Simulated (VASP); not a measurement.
# MgGaC4N4 (P-43m) in VASP: a series of runs

Runs on MgGaC4N4. Level: PBE. Tasks: single point.

Program: VASP 6.6.1. These are calculated values, not measurements. Logs are shortened: lines on timing, memory, paths and dates and some standing lists are left out, and cuts for length are marked.

### Step 1. The cell of the first run

The structure is cubic, space group P-43m (No. 215). The conventional cell has a = 6.044 Å, b = 6.044 Å, c = 6.044 Å, α = 90.00°, β = 90.00°, γ = 90.00°. Within 2.9 Å of Mg (site symmetry -43m) lie 4 C at 2.17 Å. Ga (site symmetry -43m) has 4 N at 1.89 Å within 2.5 Å. Within 1.6 Å of C (site symmetry 3m) lie 1 N at 1.18 Å. Within 1.6 Å of N (site symmetry 3m) lie 1 C at 1.18 Å.

### Step 2. Single point, PBE

Contents of INCAR:

```
PREC = Accurate
ENCUT = 600
EDIFF = 1E-6
ISMEAR = 0
SIGMA = 0.1
LREAL = False
LASPH = True
NELM = 120
ALGO = Normal
ISIF = 2
LWAVE = False
LCHARG = False
GGA = PE
NBANDS = 40
GGA_COMPAT = False
```

Contents of KPOINTS:

```
regular mesh
0
Gamma
  6 6 6
```

Contents of POSCAR:

```
MgGaC4N4
1.0
    6.0435384907      0.0000000000      0.0000000000
    0.0000000000      6.0435384907      0.0000000000
    0.0000000000      0.0000000000      6.0435384907
Mg Ga C N
1 1 4 4
Direct
    0.0000000000      0.0000000000      0.0000000000
    0.5000000000      0.5000000000      0.5000000000
    0.2071970223      0.2071970223      0.2071970223
    0.2071970223      0.7928029777      0.7928029777
    0.7928029777      0.2071970223      0.7928029777
    0.7928029777      0.7928029777      0.2071970223
    0.3197594639      0.3197594639      0.3197594639
    0.3197594639      0.6802405361      0.6802405361
    0.6802405361      0.3197594639      0.6802405361
    0.6802405361      0.6802405361      0.3197594639
```

Potentials or basis: VASP PAW PBE potentials, release 64 (Mg_sv, Ga_d, C, N).

Run with:

```sh
cat potpaw_PBE.64/Mg_sv/POTCAR potpaw_PBE.64/Ga_d/POTCAR potpaw_PBE.64/C/POTCAR potpaw_PBE.64/N/POTCAR > POTCAR
mpirun -np 1 vasp_std > vasp.out
```

OUTCAR:

```text
PREC = Accurate
   ENCUT = 600
   EDIFF = 1E-6
   ISMEAR = 0
   LREAL = False
   LASPH = True
   NELM = 120
   ISIF = 2
   GGA = PE

 ion  position               nearest neighbor table
   1  0.000  0.000  0.000-   3 2.17   4 2.17   5 2.17   6 2.17
   2  0.500  0.500  0.500-   7 1.89   8 1.89   9 1.89  10 1.89
   3  0.207  0.207  0.207-   7 1.18   1 2.17
   4  0.207  0.793  0.793-   8 1.18   1 2.17
   5  0.793  0.207  0.793-   9 1.18   1 2.17
   6  0.793  0.793  0.207-  10 1.18   1 2.17
   7  0.320  0.320  0.320-   3 1.18   2 1.89
   8  0.320  0.680  0.680-   4 1.18   2 1.89
   9  0.680  0.320  0.680-   5 1.18   2 1.89
  10  0.680  0.680  0.320-   6 1.18   2 1.89

  LATTYP: Found a simple cubic cell.
 ALAT       =     6.0435384907

  Lattice vectors:

 A1 = (   6.0435384907,   0.0000000000,   0.0000000000)
 A2 = (   0.0000000000,   6.0435384907,   0.0000000000)
 A3 = (   0.0000000000,   0.0000000000,   6.0435384907)

Analysis of symmetry for initial positions (statically):
=====================================================================
 Subroutine PRICEL returns:
 Original cell was already a primitive cell.

 Routine SETGRP: Setting up the symmetry group for a
 simple cubic supercell.

 Subroutine GETGRP returns: Found 24 space group operations
 (whereof 24 operations were pure point group operations)
 out of a pool of 48 trial point group operations.

The static configuration has the point symmetry T_d .

Analysis of symmetry for dynamics (positions and initial velocities):
=====================================================================
 Subroutine PRICEL returns:
 Original cell was already a primitive cell.

 Routine SETGRP: Setting up the symmetry group for a
 simple cubic supercell.

 Subroutine GETGRP returns: Found 24 space group operations
 (whereof 24 operations were pure point group operations)
 out of a pool of 48 trial point group operations.

The dynamic configuration has the point symmetry T_d .

 Subroutine INISYM returns: Found 24 space group operations
 (whereof 24 operations are pure point group operations),
 and found     1 'primitive' translations

----------------------------------------------------------------------------------------

[... 108 lines left out ...]
   NFREE  =      0    steps in history (QN), initial steepest desc. (CG)
   ISIF   =      2    stress and relaxation
   ISYM   =      2    0-nonsym 1-usesym 2-fastsym
   POTIM  = 0.5000    time-step for ionic-motion
   TEBEG  =    0.0;   TEEND  =   0.0 temperature during run
   PSTRESS=    0.0 pullay stress
   NELECT =      59.0000    total number of electrons
   NUPDOWN=      -1.0000    fix difference up-down
   EMIN   =  10.00;   EMAX   =-10.00  energy-range for DOS
   EFERMI =   0.00;   METHOD = LEGACY
   ISMEAR =     0;   SIGMA  =   0.10  broadening in eV -4-tet -1-fermi 0-gaus
   EFERMI_NEDOS =   21; number of points for ismear=-14 and -15
   IALGO  =     38    algorithm
   IMIX   =      4    mixing-type and parameters
     AMIX     =   0.40;   BMIX     =  1.00
     AMIX_MAG =   1.60;   BMIX_MAG =  1.00
  volume/ion in A,a.u.               =      22.07       148.96
  Fermi-wavevector in a.u.,A,eV,Ry     =   1.054551  1.992812 15.130734  1.112078
  Thomas-Fermi vector in A             =   2.189715
   LORBIT       =      0    0 simple, 1 ext, 2 COOP (PROOUT), +10 PAW based schemes
   GGA     = PE    functional components
   LHFCALC =     F    Hartree Fock is set to
   AEXX    =    0.0000 exact exchange contribution
   IVDW    =     0    specifies the selected vdW correction
   LEPSILON=     F    determine dielectric tensor
   LRPA    =     F    only Hartree local field effects (RPA)
 non-spin polarized calculation
 Gauss-broadening in eV      SIGMA  =   0.10
  energy-cutoff  :      600.00
  volume of cell :      220.74
 maximum number of plane-waves:      7400
   NGX = 25   NGY = 25   NGZ = 25

 number of electron      59.0000003 magnetization

 Free energy of the ion-electron system (eV)
  ---------------------------------------------------
  ext. energy  EPLUGINS =         0.00000000
  ---------------------------------------------------
  free energy    TOTEN  =       -71.11207363 eV

  energy without entropy =      -71.06470179  energy(sigma->0) =      -71.08838771

 E-fermi :   1.7698     XC(G=0):  -6.8214

 val. band max:        1.7674129933   @ k =   0.1667   0.1667   0.0000
 cond. band min:       1.7730432270   @ k =   0.3333   0.3333   0.1667
 fundamental gap:      0.0056302337
 Fermi energy:         1.7697911245

 k-point     1 :       0.0000    0.0000    0.0000
  band No.  band energies     occupation
      1     -75.2499      2.00000
      2     -42.0146      2.00000
      3     -42.0146      2.00000
      4     -42.0146      2.00000
      5     -19.1715      2.00000
      6     -19.0156      2.00000
[... 849 lines left out ...]
     39       5.3981      0.00000
     40       5.3981      0.00000

------------------------ aborting loop because EDIFF is reached ----------------------------------------

  FORCE on cell =-STRESS in cart. coord.  units (eV):
  Direction    XX          YY          ZZ          XY          YZ          ZX
  --------------------------------------------------------------------------------------
  -------------------------------------------------------------------------------------
  Total        0.2579890      0.2579890      0.2579890     -0.0000000      0.0000000     -0.0000000
  in kB        1.8725692      1.8725692      1.8725692     -0.0000000      0.0000000     -0.0000000
  external PRESSURE =       1.8725692 kB  Pullay stress =       0.0000000 kB

 VOLUME and BASIS-vectors are now :
 -----------------------------------------------------------------------------
  energy-cutoff  :      600.00
  volume of cell :      220.74
      direct lattice vectors                 reciprocal lattice vectors
     6.043538491  0.000000000  0.000000000     0.165465977  0.000000000  0.000000000
     0.000000000  6.043538491  0.000000000     0.000000000  0.165465977  0.000000000
     0.000000000  0.000000000  6.043538491     0.000000000  0.000000000  0.165465977

 POSITION                                       TOTAL-FORCE (eV/Angst)
 -----------------------------------------------------------------------------------
      0.00000      0.00000      0.00000         0.000000     -0.000000      0.000000
      3.02177      3.02177      3.02177        -0.000000     -0.000000      0.000000
      1.25220      1.25220      1.25220        -0.175027     -0.175027     -0.175027
      1.25220      4.79134      4.79134        -0.175027      0.175027      0.175027
      4.79134      1.25220      4.79134         0.175027     -0.175027      0.175027
      4.79134      4.79134      1.25220         0.175027      0.175027     -0.175027
      1.93248      1.93248      1.93248         0.198753      0.198753      0.198753
      1.93248      4.11106      4.11106         0.198753     -0.198753     -0.198753
      4.11106      1.93248      4.11106        -0.198753      0.198753     -0.198753
      4.11106      4.11106      1.93248        -0.198753     -0.198753      0.198753
 -----------------------------------------------------------------------------------
    total drift:                               -0.000000     -0.000000      0.000000

  FREE ENERGIE OF THE ION-ELECTRON SYSTEM (eV)
  ---------------------------------------------------
  free  energy   TOTEN  =       -71.1120736317 eV

  energy  without entropy=      -71.0647017886  energy(sigma->0) =      -71.08838771
```

Wall time 92 s (1 thread of Intel Xeon 6975P-C (Granite Rapids), shared host); peak memory 0.45 GiB.

Results:

| Property | Result |
| --- | --- |
| Free energy | -71.1121 eV |
| Pressure | 0.2 GPa |
| Largest force | 0.344 eV/Å |
| Band gap on the k mesh | zero (an odd number of electrons rules out a gap without spin polarisation) |

Forces on the atoms (eV/Å):
```
Mg   0.000  0.000  0.000
Ga   0.000  0.000  0.000
C   -0.175 -0.175 -0.175
C   -0.175  0.175  0.175
C    0.175 -0.175  0.175
C    0.175  0.175 -0.175
N    0.199  0.199  0.199
N    0.199 -0.199 -0.199
N   -0.199  0.199 -0.199
N   -0.199 -0.199  0.199
```

Caveat: the cutoff is under 1.25 times the usual one of these potentials, so pressure, stress and relaxed cells hold a basis-set (Pulay) error.

(Part 1 of 2 ends here.)

The «fundamental gap» in VASP's log is the distance between the sampled levels on either side of the Fermi energy, which even a metal has on a finite mesh.

A second look at the settings:

A setting needs another look in the VASP run above. ENCUT = 600 eV leaves little margin over the default cutoff (ENMAX) of the Mg_sv potential. An incomplete basis shows most in the stress, where it acts as a false pressure (Pulay stress), and so also in a relaxed cell. The usual choice for stresses is about 1.3 times the largest ENMAX.

So the calculation was run again with this line in the INCAR, all else as before:

```
ENCUT = 650
```

|  | first run | second run |
| --- | --- | --- |
| pressure (GPa) | 0.19 | 0.13 |
| largest force on an atom, counting any that are held fixed (eV/Å) | 0.344 | 0.342 |

Here the changes are small in absolute terms, which could only be known by checking.

Both runs used VASP 6.6.1, the later one in a build with local bug fixes that don't change this comparison. The second took 278 s on one core of an Intel Xeon Platinum 8375C, on a shared host.
